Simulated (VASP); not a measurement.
A run of VASP 6.6.1 is set up as follows.

Contents of POSCAR:

```
Al3Pd
1.0
    3.9469100000      0.0000000000      0.0000000000
    0.0000000000      3.9469100000      0.0000000000
    0.0000000000      0.0000000000      3.9469100000
Pd Al
1 3
Direct
    0.0000000000      0.0000000000      0.0000000000
    0.5000000000      0.5000000000      0.0000000000
    0.5000000000      0.0000000000      0.5000000000
    0.0000000000      0.5000000000      0.5000000000
```

Contents of INCAR.step1:

```
PREC     = Accurate       # precision mode
ENCUT    = 600            # plane-wave cutoff, eV
EDIFF    = 1E-8           # SCF threshold, eV
ISMEAR   = -1             # smearing method
SIGMA    = 0.05           # smearing width, eV
LREAL    = False          # projectors in reciprocal space
LASPH    = True           # aspherical terms in the spheres
NELM     = 60             # most SCF steps
ALGO     = Normal         # electronic algorithm
ISIF     = 3              # what is computed and relaxed
LWAVE    = False          # write WAVECAR
LCHARG   = False          # write CHGCAR
GGA      = PE             # functional
IBRION   = 2              # ionic algorithm
NSW      = 40             # ionic steps
EDIFFG   = -0.002         # ionic threshold
KPAR     = 2
```

Contents of INCAR.step2:

```
PREC     = Accurate       # precision mode
ENCUT    = 600            # plane-wave cutoff, eV
EDIFF    = 1E-8           # SCF threshold, eV
ISMEAR   = -1             # smearing method
SIGMA    = 0.05           # smearing width, eV
LREAL    = False          # projectors in reciprocal space
LASPH    = True           # aspherical terms in the spheres
NELM     = 60             # most SCF steps
ALGO     = Normal         # electronic algorithm
ISIF     = 2              # what is computed and relaxed
LWAVE    = False          # write WAVECAR
LCHARG   = False          # write CHGCAR
GGA      = PE             # functional
IBRION   = 6              # ionic algorithm
NFREE    = 2            
POTIM    = 0.015          # step
NSW      = 1              # ionic steps
KPAR     = 2
```

The input KPOINTS:

```
Automatic mesh
0
Gamma
  8 8 8
```

Potentials or basis: VASP PAW PBE potentials, release 64 (Pd, Al).

The run is started by

```bash
$ cat potpaw_PBE.64/Pd/POTCAR potpaw_PBE.64/Al/POTCAR > POTCAR
$ cp INCAR.step1 INCAR
$ mpirun -np 2 vasp_std > vasp.out
$ cp CONTCAR POSCAR
$ cp INCAR.step2 INCAR
$ mpirun -np 2 vasp_std > vasp.out
```

(1) Estimate the highest phonon frequency at Γ, LO-TO splitting left out.

(2) What does it give for the relaxed cell?

(3) What does it give for the space group after relaxing (to 0.05 Å)?

## Answers

(1) 320 cm⁻¹.

(2) a = 3.957 Å, b = 3.957 Å, c = 3.957 Å, α = 90.00°, β = 90.00°, γ = 90.00°.

(3) Pm-3m (No. 221).

The PBE phonon run behind this took 2.5 min of wall time on 2 MPI ranks of Intel Xeon Platinum 8259CL (Skylake/Cascade Lake). The host was shared with other jobs, which can slow a run.

Checking the settings:

There is a warning in the output of the VASP run above:

```
Your highest band is occupied at some k-points! Unless you are
performing a calculation for an insulator or semiconductor, without
unoccupied bands, you have included TOO FEW BANDS!! Please increase
the parameter NBANDS in file INCAR to ensure that the highest band
is unoccupied at all k-points. It is always recommended to include
a few unoccupied bands to accelerate the convergence of
molecular-dynamics runs (even for insulators or semiconductors),
since the presence of unoccupied bands improves wavefunction
prediction and helps to suppress 'band-crossings'.
```

With 13 bands the highest one wasn't always empty. A run without an empty band can't tell whether further states should be occupied, and if they should, its results are off.

So the calculation was run again with this line in the INCAR, and nothing else changed:

```
NBANDS = 19
```

The warning no longer appears.

|  | first run | second run |
| --- | --- | --- |
| highest mode of the calculated cell (cm⁻¹) | 320 | 320 |

Here the values hardly move, which could only be known by checking.

Both runs used VASP 6.6.1, the later one in a build with local bug fixes. The second took 216 s on one core of an Intel Xeon 6975P-C, on a shared host.
